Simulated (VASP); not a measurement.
# Si (Fd-3m) in VASP: notebook

Si is run at these levels: r2SCAN; tasks: dielectric tensor.

Program: VASP 6.6.1. These are calculated values, not measurements. Logs are shortened: lines on timing, memory, paths and dates and some standing lists are left out, and cuts for length are marked.

### Step 1. The cell of the first run

Symmetry: Fd-3m, No. 227, cubic system. Conventional cell: a = 5.608 Å, b = 5.608 Å, c = 5.608 Å, α = 90.00°, β = 90.00°, γ = 90.00°. Si (site symmetry -43m) has 4 Si at 2.43 Å within 3.2 Å.

### Step 2. Dielectric tensor, r2SCAN (strain +3.0%)

File INCAR:

```
SYSTEM = Si
PREC     = Accurate       ! precision mode
ENCUT    = 520            ! plane-wave cutoff, eV
EDIFF    = 1E-8           ! SCF threshold, eV
ISMEAR   = 0              ! smearing method
SIGMA    = 0.01           ! smearing width, eV
LREAL    = .FALSE.        ! projectors in reciprocal space
LASPH    = .TRUE.         ! aspherical terms in the spheres
NELM     = 80             ! most SCF steps
ALGO     = Normal         ! electronic algorithm
ISIF     = 2              ! what is computed and relaxed
LWAVE    = .FALSE.        ! write WAVECAR
LCHARG   = .FALSE.        ! write CHGCAR
METAGGA  = R2SCAN         ! meta-GGA
LMIXTAU  = .TRUE.       
LCALCEPS = .TRUE.
```

File KPOINTS:

```
Automatic mesh
0
G
  6 6 6
  0 0 0
```

File POSCAR:

```
Si
1.0
    0.0000000000      2.8037824625      2.8037824625
    2.8037824625      0.0000000000      2.8037824625
    2.8037824625      2.8037824625      0.0000000000
Si
2
Direct
    0.0000000000      0.0000000000      0.0000000000
    0.2500000000      0.2500000000      0.2500000000
```

Potentials or basis: VASP PAW PBE potentials, release 64 (Si).

On the command line:

```
$ cat potpaw_PBE.64/Si/POTCAR > POTCAR
$ mpirun -np 1 vasp_std > vasp.out
```

OUTCAR:

```text
SYSTEM = Si
   PREC = Accurate
   ENCUT = 520
   EDIFF = 1E-8
   ISMEAR = 0
   LREAL = .FALSE.
   LASPH = .TRUE.
   NELM = 80
   ISIF = 2
   METAGGA = R2SCAN

 ion  position               nearest neighbor table
   1  0.000  0.000  0.000-   2 2.43   2 2.43   2 2.43   2 2.43
   2  0.250  0.250  0.250-   1 2.43   1 2.43   1 2.43   1 2.43

  LATTYP: Found a face centered cubic cell.
 ALAT       =     5.6075649250

  Lattice vectors:

 A1 = (   0.0000000000,   2.8037824625,   2.8037824625)
 A2 = (   2.8037824625,   0.0000000000,   2.8037824625)
 A3 = (   2.8037824625,   2.8037824625,   0.0000000000)

Analysis of symmetry for initial positions (statically):
=====================================================================
 Subroutine PRICEL returns:
 Original cell was already a primitive cell.

 Routine SETGRP: Setting up the symmetry group for a
 face centered cubic supercell.

 Subroutine GETGRP returns: Found 48 space group operations
 (whereof 24 operations were pure point group operations)
 out of a pool of 48 trial point group operations.

The static configuration has the point symmetry T_d .
 The point group associated with its full space group is O_h .

Analysis of symmetry for dynamics (positions and initial velocities):
=====================================================================
 Subroutine PRICEL returns:
 Original cell was already a primitive cell.

 Routine SETGRP: Setting up the symmetry group for a
 face centered cubic supercell.

 Subroutine GETGRP returns: Found 48 space group operations
 (whereof 24 operations were pure point group operations)
 out of a pool of 48 trial point group operations.

The dynamic configuration has the point symmetry T_d .
 The point group associated with its full space group is O_h .

 Subroutine INISYM returns: Found 48 space group operations
 (whereof 24 operations are pure point group operations),
 and found     1 'primitive' translations

----------------------------------------------------------------------------------------

                                     Primitive cell

  volume of cell :      44.0822

  direct lattice vectors                    reciprocal lattice vectors
     0.000000000  2.803782463  2.803782463    -0.178330526  0.178330526  0.178330526
     2.803782463  0.000000000  2.803782463     0.178330526 -0.178330526  0.178330526
     2.803782463  2.803782463  0.000000000     0.178330526  0.178330526 -0.178330526

  length of vectors
[... 124 lines left out ...]

 E-fermi :   4.8828     XC(G=0):  -9.4733

 val. band max:        4.8061714915   @ k =   0.0000   0.0000   0.0000
 cond. band min:   10000.0000000000   @ k =   0.0000   0.0000   0.0000
 fundamental gap:   9995.1938285085
 Fermi energy:         4.8828315266

 k-point     1 :       0.0000    0.0000    0.0000
  band No.  band energies     occupation
      1      -7.0638      2.00000
      2       4.8061      2.00000
      3       4.8061      2.00000
      4       4.8062      2.00000
      5   10000.0000      0.00000
      6   10000.0000      0.00000
      7   10000.0000      0.00000
      8   10000.0000      0.00000
[... 243 lines left out ...]
 k-point    24 :       0.0000    0.3333    0.1667
  band No.  band energies     occupation
      1      -5.8072      2.00000
      2       0.3388      2.00000
      3       2.8796      2.00000
      4       3.1260      2.00000
      5   10000.0000      0.00000
      6   10000.0000      0.00000
      7   10000.0000      0.00000
      8   10000.0000      0.00000

 [... further k-points ...]

------------------------ aborting loop because EDIFF is reached ----------------------------------------

            Ionic dipole moment: p[ion]=(     5.60756     5.60756     5.60756 ) |e| Angst

 Total electronic dipole moment: p[elc]=(     0.00008     0.00008     0.02578 ) |e| Angst

 MACROSCOPIC STATIC DIELECTRIC TENSOR (including local field effects)
 ------------------------------------------------------
          11.584343     0.000000    -0.000000
           0.000000    11.584343     0.000000
          -0.000000     0.000000    11.584343
 ------------------------------------------------------

 PIEZOELECTRIC TENSOR (including local field effects) (e Angst)
          XX          YY          ZZ          XY          YZ          ZX
  --------------------------------------------------------------------------------
  x     0.00000    -0.00000    -0.00000     0.00000     0.00000     0.00000
  y    -0.00000     0.00000    -0.00000     0.00000     0.00000    -0.00000
  z    -0.00000    -0.00000     0.00000    -0.00000     0.00000     0.00000

 PIEZOELECTRIC TENSOR (including local field effects) (C/m^2)
          XX          YY          ZZ          XY          YZ          ZX
  --------------------------------------------------------------------------------
  x     0.00000    -0.00000    -0.00000     0.00000     0.00000     0.00000
  y    -0.00000     0.00000    -0.00000     0.00000     0.00000    -0.00000
  z    -0.00000    -0.00000     0.00000    -0.00000     0.00000     0.00000

 BORN EFFECTIVE CHARGES (including local field effects) (in |e|, cummulative output)
 ---------------------------------------------------------------------------------
 ion    1
    1     0.00000     0.00000     0.00000
    2    -0.00000    -0.00000    -0.00000
    3     0.00000    -0.00000     0.00000
 ion    2
    1    -0.00000     0.00000     0.00000
    2    -0.00000     0.00000     0.00000
    3     0.00000    -0.00000    -0.00000

  FORCE on cell =-STRESS in cart. coord.  units (eV):
  Direction    XX          YY          ZZ          XY          YZ          ZX
  --------------------------------------------------------------------------------------
  -------------------------------------------------------------------------------------
  Total       -2.0043615     -2.0043615     -2.0043615      0.0000000      0.0000000     -0.0000000
  in kB      -72.8490154    -72.8490154    -72.8490154      0.0000000      0.0000000     -0.0000000
  external PRESSURE =     -72.8490154 kB  Pullay stress =       0.0000000 kB

 VOLUME and BASIS-vectors are now :
 -----------------------------------------------------------------------------
  energy-cutoff  :      520.00
  volume of cell :       44.08
      direct lattice vectors                 reciprocal lattice vectors
     0.000000000  2.803782463  2.803782463    -0.178330526  0.178330526  0.178330526
     2.803782463  0.000000000  2.803782463     0.178330526 -0.178330526  0.178330526
     2.803782463  2.803782463  0.000000000     0.178330526  0.178330526 -0.178330526

 POSITION                                       TOTAL-FORCE (eV/Angst)
 -----------------------------------------------------------------------------------
      0.00000      0.00000      0.00000        -0.000000      0.000000     -0.000000
      1.40189      1.40189      1.40189         0.000000     -0.000000      0.000000
 -----------------------------------------------------------------------------------
    total drift:                               -0.000000     -0.000000     -0.000000

  FREE ENERGIE OF THE ION-ELECTRON SYSTEM (eV)
  ---------------------------------------------------
  free  energy   TOTEN  =       -17.4352523708 eV

  energy  without entropy=      -17.4352523708  energy(sigma->0) =      -17.43525237
```

stdout:

```text
POSCAR found type information on POSCAR Si
 POSCAR found :  1 types and       2 ions
 scaLAPACK will be used
 -----------------------------------------------------------------------------
|                                                                             |
|                                                                             |
[... 110 lines left out ...]
dp_tot=(  0.819E-04  0.258E-01  0.819E-04 )  diag[e(oo)]=(    ---   11.59829    ---   )
 p_tot=(  0.561E+01  0.563E+01  0.561E+01 )
dp_tot=(  0.823E-04  0.259E-01  0.823E-04 )  diag[e(oo)]=(    ---   11.63729    ---   )
 p_tot=(  0.561E+01  0.563E+01  0.561E+01 )
dp_tot=(  0.824E-04  0.259E-01  0.824E-04 )  diag[e(oo)]=(    ---   11.63965    ---   )
 p_tot=(  0.561E+01  0.563E+01  0.561E+01 )
dp_tot=(  0.824E-04  0.259E-01  0.824E-04 )  diag[e
```

It took 14 min on 1 thread of Intel Xeon Platinum 8488C (Sapphire Rapids), shared host; peak memory 0.25 GiB.

Results:

* Band gap on the k mesh: 1.04 eV, indirect (least direct gap 2.70 eV)
* Electronic dielectric tensor (diagonal): 11.58
* Born charges (mean of the diagonal): Si +0.00 e

Levels at points of the mesh, in eV from the valence-band top:
| k point | band 2 | band 3 | band 4 | band 5 | band 6 | band 7 |
| --- | --- | --- | --- | --- | --- | --- |
| (0.00, 0.00, 0.00) | 0.00 | 0.00 | 0.00 | 2.71 | 2.71 | 2.71 |
| (0.50, 0.00, 0.00) | -6.83 | -1.19 | -1.19 | 1.52 | 3.61 | 3.61 |
| (0.50, 0.50, 0.00) | -7.85 | -2.76 | -2.76 | 1.08 | 1.08 | 10.02 |

Electronic dielectric tensor:
```
11.58  0.00  0.00
 0.00 11.58  0.00
 0.00  0.00 11.58
```

Born effective charge tensors (e):
atom 1, Si
```
0.00 0.00 0.00
0.00 0.00 0.00
0.00 0.00 0.00
```
atom 2, Si
```
0.00 0.00 0.00
0.00 0.00 0.00
0.00 0.00 0.00
```

Dipole moments of the cell (e·Å, modulo the quantum; the electronic one includes what the last applied field induces): ionic 5.608, 5.608, 5.608; electronic 0.000, 0.000, 0.026

Caveat: the cell differs from its parent crystal (strain +3.0%); the PAW data sets were made with another functional, which shifts forces and pressure a little.

### Step 3. Dielectric tensor, r2SCAN (strain +4.0%)

File INCAR:

```
SYSTEM = Si
ALGO     = Normal         ! electronic algorithm
EDIFF    = 1E-8           ! SCF threshold, eV
ENCUT    = 520            ! plane-wave cutoff, eV
ISIF     = 2              ! what is computed and relaxed
ISMEAR   = 0              ! smearing method
LASPH    = .True.         ! aspherical terms in the spheres
LCALCEPS = .True.       
LCHARG   = .False.        ! write CHGCAR
LMIXTAU  = .True.       
LREAL    = .False.        ! projectors in reciprocal space
LWAVE    = .False.        ! write WAVECAR
METAGGA  = R2SCAN         ! meta-GGA
NELM     = 100            ! most SCF steps
PREC     = Accurate       ! precision mode
SIGMA    = 0.01           ! smearing width, eV
```

File KPOINTS:

```
k-points
0
Gamma
  6 6 6
  0 0 0
```

File POSCAR:

```
Si
1.0
    0.0000000000      2.8310036514      2.8310036514
    2.8310036514      0.0000000000      2.8310036514
    2.8310036514      2.8310036514      0.0000000000
Si
2
Direct
    0.0000000000      0.0000000000      0.0000000000
    0.2500000000      0.2500000000      0.2500000000
```

Potentials or basis: VASP PAW PBE potentials, release 64 (Si).

On the command line:

```
$ cat potpaw_PBE.64/Si/POTCAR > POTCAR
$ mpirun -np 1 vasp_std > vasp.out
```

OUTCAR:

```text
SYSTEM = Si
   EDIFF = 1E-8
   ENCUT = 520
   ISIF = 2
   ISMEAR = 0
   LASPH = .True.
   LREAL = .False.
   METAGGA = R2SCAN
   NELM = 100
   PREC = Accurate

 ion  position               nearest neighbor table
   1  0.000  0.000  0.000-   2 2.45   2 2.45   2 2.45   2 2.45
   2  0.250  0.250  0.250-   1 2.45   1 2.45   1 2.45   1 2.45

  LATTYP: Found a face centered cubic cell.
 ALAT       =     5.6620073028

  Lattice vectors:

 A1 = (   0.0000000000,   2.8310036514,   2.8310036514)
 A2 = (   2.8310036514,   0.0000000000,   2.8310036514)
 A3 = (   2.8310036514,   2.8310036514,   0.0000000000)

Analysis of symmetry for initial positions (statically):
=====================================================================
 Subroutine PRICEL returns:
 Original cell was already a primitive cell.

 Routine SETGRP: Setting up the symmetry group for a
 face centered cubic supercell.

 Subroutine GETGRP returns: Found 48 space group operations
[... 454 lines left out ...]

 PIEZOELECTRIC TENSOR (including local field effects) (C/m^2)
          XX          YY          ZZ          XY          YZ          ZX
  --------------------------------------------------------------------------------
  x     0.00000    -0.00000    -0.00000     0.00000    -0.00000     0.00000
  y     0.00000    -0.00000     0.00000     0.00000     0.00000     0.00000
  z     0.00000     0.00000     0.00000     0.00000     0.00000    -0.00000

 BORN EFFECTIVE CHARGES (including local field effects) (in |e|, cummulative output)
 ---------------------------------------------------------------------------------
 ion    1
    1     0.00000    -0.00000    -0.00000
    2     0.00000     0.00000     0.00000
    3    -0.00000     0.00000    -0.00000
 ion    2
    1    -0.00000     0.00000     0.00000
    2     0.00000    -0.00000     0.00000
    3     0.00000     0.00000     0.00000

  FORCE on cell =-STRESS in cart. coord.  units (eV):
  Direction    XX          YY          ZZ          XY          YZ          ZX
  --------------------------------------------------------------------------------------
  -------------------------------------------------------------------------------------
  Total       -2.5571379     -2.5571379     -2.5571379      0.0000000     -0.0000000      0.0000000
  in kB      -90.2845513    -90.2845513    -90.2845513      0.0000000     -0.0000000      0.0000000
  external PRESSURE =     -90.2845513 kB  Pullay stress =       0.0000000 kB

 VOLUME and BASIS-vectors are now :
 -----------------------------------------------------------------------------
  energy-cutoff  :      520.00
  volume of cell :       45.38
      direct lattice vectors                 reciprocal lattice vectors
     0.000000000  2.831003651  2.831003651    -0.176615809  0.176615809  0.176615809
     2.831003651  0.000000000  2.831003651     0.176615809 -0.176615809  0.176615809
     2.831003651  2.831003651  0.000000000     0.176615809  0.176615809 -0.176615809

 POSITION                                       TOTAL-FORCE (eV/Angst)
 -----------------------------------------------------------------------------------
      0.00000      0.00000      0.00000        -0.000000     -0.000000     -0.000000
      1.41550      1.41550      1.41550         0.000000      0.000000      0.000000
 -----------------------------------------------------------------------------------
    total drift:                                0.000000     -0.000000     -0.000000

  FREE ENERGIE OF THE ION-ELECTRON SYSTEM (eV)
  ---------------------------------------------------
  free  energy   TOTEN  =       -17.3690598752 eV

  energy  without entropy=      -17.3690598752  energy(sigma->0) =      -17.36905988
```

OSZICAR:

```text
N       E                     dE             d eps       ncg     rms          rms(c)
DAV:   1    -0.210412117426E+01   -0.21041E+01   -0.32744E+03   256   0.780E+02
DAV:   2    -0.183077962118E+02   -0.16204E+02   -0.15714E+02   384   0.771E+01
[... 13 lines left out ...]
DMP:  11    -0.173690596943E+02   -0.16134E-06   -0.11442E-06   544   0.153E-06   0.256E-06
DMP:  12    -0.173690597817E+02   -0.87415E-07   -0.65028E-07   544   0.856E-07   0.148E-06
DMP:  13    -0.173690598312E+02   -0.49544E-07   -0.33972E-07   544   0.414E-07   0.837E-07
DMP:  14    -0.173690598566E+02   -0.25323E-07   -0.16762E-07   544   0.205E-07   0.412E-07
DMP:  15    -0.173690598690E+02   -0.12448E-07   -0.84784E-08   544   0.107E-07   0.202E-07
DMP:  16    -0.173690598752E+02   -0.61710E-08   -0.41791E-08   544   0.523E-08   0.100E-07
   1 F= -.17369060E+02 E0= -.17369060E+02  d E =-.138431E-28
```

It took 15 min on 1 thread of Intel Xeon Platinum 8488C (Sapphire Rapids), shared host; peak memory 0.25 GiB.

Results:

* Band gap on the k mesh: 1.07 eV, indirect (least direct gap 2.51 eV)
* Electronic dielectric tensor (diagonal): 11.78
* Born charges (mean of the diagonal): Si +0.00 e

Levels at points of the mesh, in eV from the valence-band top:
```
           k point  band 2  band 3  band 4  band 5  band 6  band 7
(0.00, 0.00, 0.00)    0.00    0.00    0.00    2.51    2.69    2.69
(0.50, 0.00, 0.00)   -6.71   -1.16   -1.16    1.41    3.61    3.61
(0.50, 0.50, 0.00)   -7.77   -2.68   -2.68    1.12    1.12    9.77
```

Electronic dielectric tensor:
```
11.78  0.00  0.00
 0.00 11.78  0.00
 0.00  0.00 11.78
```

Born effective charge tensors (e):
atom 1, Si
```
0.00 0.00 0.00
0.00 0.00 0.00
0.00 0.00 0.00
```
atom 2, Si
```
0.00 0.00 0.00
0.00 0.00 0.00
0.00 0.00 0.00
```

Dipole moments of the cell (e·Å, modulo the quantum; the electronic one includes what the last applied field induces): ionic 5.662, 5.662, 5.662; electronic 0.000, 0.000, 0.027

Caveat: the cell differs from its parent crystal (strain +4.0%); the PAW data sets were made with another functional, which shifts forces and pressure a little. A k mesh can miss the band edges.

Where the log of VASP gives a gap of about 10000 eV, its empty bands hold a placeholder energy. The results here don't use that gap.

Follow-up:

There is a warning in the output of the VASP runs behind these results:

```
One or more components of EFIELD_PEAD are too large for comfort. In
all probability, you are too near to the onset of Zener tunneling.
Possible SOLUTIONS:
) Choose a smaller electric field.
) Use a less dense grid of k-points.
```

The finite field is too strong for this gap and k mesh. Near the onset of Zener tunnelling the polarised state is no longer stable, and the response needn't be linear. A weaker field also needs a tight EDIFF, as the signal shrinks with it.

The runs in the next table were repeated with the change shown and all else as before. The warning no longer appears.

| run | change | quantity | first run | second run |
| --- | --- | --- | --- | --- |
| Si, r2SCAN, 6×6×6 mesh, input cell of 22.04 Å³ per atom | EFIELD_PEAD default → 0.002 0.002 0.002 | electronic dielectric constant, mean of the diagonal | 11.58 | 11.64 |
| Si, r2SCAN, 6×6×6 mesh, input cell of 22.69 Å³ per atom | EFIELD_PEAD default → 0.002 0.002 0.002 | electronic dielectric constant, mean of the diagonal | 11.78 | 11.81 |

The values in the table hardly move, which could only be known by checking.

All runs used VASP 6.6.1, the later ones in a build with local bug fixes. The second runs took 6.8 min each on one core of an Intel Xeon, on a shared host.
